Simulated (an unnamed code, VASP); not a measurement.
# Cross-check of H2RuO2 between VASP and the unnamed code, part 2 of 2

One calculation is typed for both programs; each brings its own data sets. How far apart do they land? Of the first pair: The structure shown is the start of the unnamed-code relaxation below; VASP solves that cell, so the two are compared at the walk's first step.

VASP 6.6.1 and the unnamed code.

So far: Starting point; the unnamed code: relaxation, PBE; VASP: single point, PBE, start cell, pair 1.

### 4. Differences

Known differences besides the potentials themselves: the unnamed code cuts the interaction across the vacuum, VASP repeats the sheet with a dipole correction (LDIPOL); the data sets hold 30 valence electrons in the unnamed code (on its default PAW (the set named soft_2) files) and 28 in VASP; the cutoff is 420 eV in the unnamed code and 520 eV in VASP. Total energies have different zeros and are not compared.

Forces (eV/Å; atoms numbered as in POSCAR):

| atom | unnamed code x, y, z | VASP x, y, z |
| --- | --- | --- |
| Ru1 | 0.000, 0.000, 0.000 | 0.000, 0.000, 0.000 |
| O2 | 0.000, 0.000, 0.041 | 0.000, 0.000, -0.035 |
| O3 | 0.000, 0.000, -0.041 | 0.000, 0.000, 0.035 |
| H4 | 0.000, 0.000, -1.433 | 0.000, 0.000, -1.350 |
| H5 | 0.000, 0.000, 1.433 | 0.000, 0.000, 1.350 |

The forces differ by 41 meV/Å r.m.s., which is 8.3 % of the r.m.s. force of 0.493 eV/Å (both taken over all components). Where the cell holds vacuum, a pressure given here is an average over it and none of the material.

### 5. Further runs

Further runs change the set-up of one program: the unnamed code's method, potentials or start, or VASP's data sets, cutoff or form of LDA. The table gives that difference for each run.

| run | r.m.s. force difference (meV/Å) |
| --- | --- |
| as above | 41 |
| VASP with the data sets Ru_sv, O and H | 44 |

### 6. The unnamed code: relaxation, PBE

This run makes the geometry at which the two programs are then compared.

The structure compared here is the end of the unnamed-code relaxation.

This is the run of step 2 again, met here at its other cell.

### 7. VASP: single point, PBE, relaxed cell, pair 2

The same cell, functional, mesh and smearing now go to VASP, with its own data sets.

The input, INCAR:

```
SYSTEM = H2RuO2
PREC = Accurate
ENCUT = 520
EDIFF = 1E-06
NELM = 120
ISMEAR = -1
SIGMA = 0.05
LREAL = .FALSE.
ALGO = Normal
GGA = PE
NBANDS = 20
LASPH = .TRUE.
LORBIT = 11
LWAVE = .FALSE.
LCHARG = .FALSE.
ISIF = 2
LDIPOL = .TRUE.
IDIPOL = 3
DIPOL = 0.5 0.5 0.312
LVHAR = .TRUE.
GGA_COMPAT = .FALSE.
EFERMI = MIDGAP
NELMDL = -8
KPAR = 2
```

The input, POSCAR:

```
H2RuO2
1.0
    3.3685905378      0.0000000029      0.0000000000
   -1.6842952714      2.9172849792      0.0000000000
    0.0000000000      0.0000000000     32.0583696919
Ru O H
1 2 2
Direct
    0.6666666667      0.3333333333      0.3115493656
    0.0000000000      0.0000000000      0.3387310616
    0.3333333333      0.6666666667      0.2843676696
    0.0000000000      0.0000000000      0.3689087223
    0.3333333333      0.6666666667      0.2541900089
```

The input, KPOINTS:

```
Automatic mesh
0
Gamma
9 9 1
0 0 0
```

The projector-augmented-wave data sets are Ru_pv, O and H (PBE family, release 64).

On the command line:

```
$ mpirun -np 2 vasp_std
```

Numbers of over 12 decimals in the logs are rounded to 6 here.

The log of the run:

```text
[... set-up lines as in an earlier step ...]
 entering main loop
       N       E                     dE             d eps       ncg     rms          rms(c)
DAV:   1     0.185294675797E+03    0.18529E+03   -0.13105E+04   664   0.103E+03
DAV:   2    -0.585734836582E+01   -0.19115E+03   -0.18443E+03   660   0.238E+02
DAV:   3    -0.310975513177E+02   -0.25240E+02   -0.24625E+02   572   0.837E+01
DAV:   4    -0.317320394063E+02   -0.63449E+00   -0.63157E+00   612   0.139E+01
[...]
DAV:  24    -0.285121657864E+02   -0.48345E-05   -0.40539E-07   444   0.133E-03    0.185E-04
DAV:  25    -0.285121684134E+02   -0.26271E-05   -0.19178E-07   400   0.685E-04    0.171E-04
DAV:  26    -0.285121688978E+02   -0.48434E-06   -0.28114E-08   432   0.329E-04
   1 F= -.28512169E+02 E0= -.28511909E+02  d E =-.520133E-03
```

Parts of OUTCAR (step 7):

```text
  Total       -0.0532996     -0.0532996      0.1177930     -0.0000000      0.0000000      0.0000000
  in kB       -0.2710605     -0.2710605      0.5990481     -0.0000000      0.0000000      0.0000000
  external PRESSURE =       0.0189757 kB  Pullay stress =       0.0000000 kB

 POSITION                                       TOTAL-FORCE (eV/Angst)
 -----------------------------------------------------------------------------------
      1.68430      0.97243      9.98776        -0.000000      0.000000      0.000000
      0.00000      0.00000     10.85917        -0.000000      0.000000     -0.098735
     -0.00000      1.94486      9.11636         0.000000     -0.000000      0.098735
      0.00000      0.00000     11.82661         0.000000     -0.000000      0.103375
     -0.00000      1.94486      8.14892         0.000000     -0.000000     -0.103375
 -----------------------------------------------------------------------------------
    total drift:                               -0.000000      0.000000      0.000045

  FREE ENERGIE OF THE ION-ELECTRON SYSTEM (eV)
  ---------------------------------------------------
  free  energy   TOTEN  =       -28.5121688978 eV

  energy  without entropy=      -28.5116487644  energy(sigma->0) =      -28.51190883

[... 1 part as in an earlier step ...]

[... 2 further parts left out ...]
[key lines of the parts left out:]
E-fermi :  -0.5469
```

### 8. Comparison

What differs besides the data sets and the points named for the pairs above, as far as they apply: the data sets hold 30 valence electrons in the unnamed code (on its default PAW (the set named soft_2) files) and 28 in VASP. Total energies have different zeros and are not compared.

Compared:

| quantity | unnamed code | VASP | difference |
| --- | --- | --- | --- |
| gap on the k mesh (eV) | 0.549 | 0.535 | +0.014 |

Forces (eV/Å; atoms numbered as in POSCAR):

| atom | unnamed code x, y, z | VASP x, y, z |
| --- | --- | --- |
| Ru1 | 0.000, 0.000, 0.000 | 0.000, 0.000, 0.000 |
| O2 | 0.000, 0.000, 0.003 | 0.000, 0.000, -0.099 |
| O3 | 0.000, 0.000, -0.003 | 0.000, 0.000, 0.099 |
| H4 | 0.000, 0.000, -0.009 | 0.000, 0.000, 0.103 |
| H5 | 0.000, 0.000, 0.009 | 0.000, 0.000, -0.103 |

The forces differ by 55 meV/Å r.m.s., where the r.m.s. force is 0.003 eV/Å in the unnamed code and 0.052 eV/Å in VASP: the atoms lie near their places of rest in the unnamed code, so a percentage would say little (all taken over all components). A gap on the mesh is an upper bound, since the band edges may lie between its points. Where the cell holds vacuum, a pressure given here is an average over it and none of the material.

### 9. Outcome

```
r.m.s. force difference (single point, PBE, start cell, pair 1)   : 8.3 % of the r.m.s. force
r.m.s. force difference (single point, PBE, relaxed cell, pair 2) : 55 meV/Å
```

In words: The r.m.s. force difference is 55 meV/Å (single point, PBE, relaxed cell, pair 2), beyond the 12 meV/Å picked in this series as the mark of a large difference. The data sets hold unlike numbers of valence electrons (30 in the unnamed code and 28 in VASP), so part of the differences may come from the potentials. For single point, PBE, start cell, pair 1, no further run moves any of the tabulated differences by more than a quarter of its size. What causes the difference of the single point, PBE, relaxed cell, pair 2 pair stays open here. Such differences can come from data sets, numerical settings and the points named under the comparisons, not from the functional's error against experiment.

[Lines on the potential files, build, host, timing and source positions are cut from VASP's logs without a mark.]

[Logs are printed without paths, hosts, clocks, repeated set-up lines and the standing remarks that a program may print on its own settings, such as how far it seeks lower states.]

[Hosts, paths, dates, database ids (printed as entryN), source tags and the programs' standing remarks are cut or masked in the printed files.]
